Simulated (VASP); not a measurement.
Set up this calculation in VASP 6.6.1, as the native input.

- Task: relaxation of cell and atoms
- Functional: PBE
- Potentials or basis: VASP PAW PBE potentials, release 64 (Al, C)
- Cutoff: 600 eV
- k mesh: 10 × 10 × 10
- Occupations: gaussian, width 0.1 eV
- Spin: no spin polarisation
- Dipole correction: no
- Further INCAR settings: ALGO = Normal; EDIFF = 1e-06; IBRION = 2; EDIFFG = -0.01; NSW = 100; ISIF = 3

The structure of Al5C lies in POSCAR:

```
Al5C
1.0
    0.0000000000      3.6368341936      3.6368341936
    3.6368341936      0.0000000000      3.6368341936
    3.6368341936      3.6368341936      0.0000000000
Al C
5 1
Direct
    0.7500000000      0.7500000000      0.7500000000
    0.3753674535      0.3753674535      0.8738976395
    0.3753674535      0.8738976395      0.3753674535
    0.8738976395      0.3753674535      0.3753674535
    0.3753674535      0.3753674535      0.3753674535
    0.0000000000      0.0000000000      0.0000000000
```

The cell was built by a generator and needn't be a form met in nature.

The cell isn't the ideal one: species swapped into the HoCu5 type (F-43m, No. 216).

One way to write it, as run:

INCAR

```
ALGO = Normal
EDIFF = 1E-6
EDIFFG = -0.01
ENCUT = 600
GGA = PE
IBRION = 2
ISIF = 3
ISMEAR = 0
LASPH = True
LCHARG = False
LREAL = False
LWAVE = False
NELM = 100
NSW = 100
PREC = Accurate
SIGMA = 0.1
```

KPOINTS

```
k-points
0
Gamma
  10 10 10
```

Potentials or basis: VASP PAW PBE potentials, release 64 (Al, C).

The run is started by

```console
$ cat potpaw_PBE.64/Al/POTCAR potpaw_PBE.64/C/POTCAR > POTCAR
$ mpirun -np 1 vasp_std > vasp.out
```

Results of the run:

| Quantity | Value |
| --- | --- |
| Relaxed volume | 16.33 Å³/atom |
| Relaxed cell | a = 5.175 Å, b = 5.175 Å, c = 5.175 Å, α = 60.00°, β = 60.00°, γ = 60.00° |
| Space group after relaxing (to 0.05 Å) | F-43m (No. 216) |
| Energy gained by relaxing | 1.4 meV/atom |
| Ionic steps | 5 |
| Pressure after relaxing | 0.0 GPa |

Wall time 8.8 min on 1 thread of AMD EPYC 7571, on a shared host, peak memory 0.26 GiB.

Checking the settings:

The output of the VASP run above holds a warning:

```
Your highest band is occupied at some k-points! Unless you are
performing a calculation for an insulator or semiconductor, without
unoccupied bands, you have included TOO FEW BANDS!! Please increase
the parameter NBANDS in file INCAR to ensure that the highest band
is unoccupied at all k-points. It is always recommended to include
a few unoccupied bands to accelerate the convergence of
molecular-dynamics runs (even for insulators or semiconductors),
since the presence of unoccupied bands improves wavefunction
prediction and helps to suppress 'band-crossings'.
```

With 13 bands the highest one wasn't always empty. A run without an empty band can't tell whether further states should be occupied, and if they should, its results are off.

The run was repeated with this line in the INCAR, and nothing else changed:

```
NBANDS = 19
```

The warning no longer appears.

|  | first run | second run |
| --- | --- | --- |
| relaxed volume per atom (Å³) | 16.33 | 16.34 |
| relaxed length of the first cell vector (Å) | 5.175 | 5.175 |

Here the values hardly move, which could only be known by checking.

Both runs used VASP 6.6.1, the later one in a build with local bug fixes. The second took 203 s on one core of an Intel Xeon Platinum 8259CL, on a shared host.
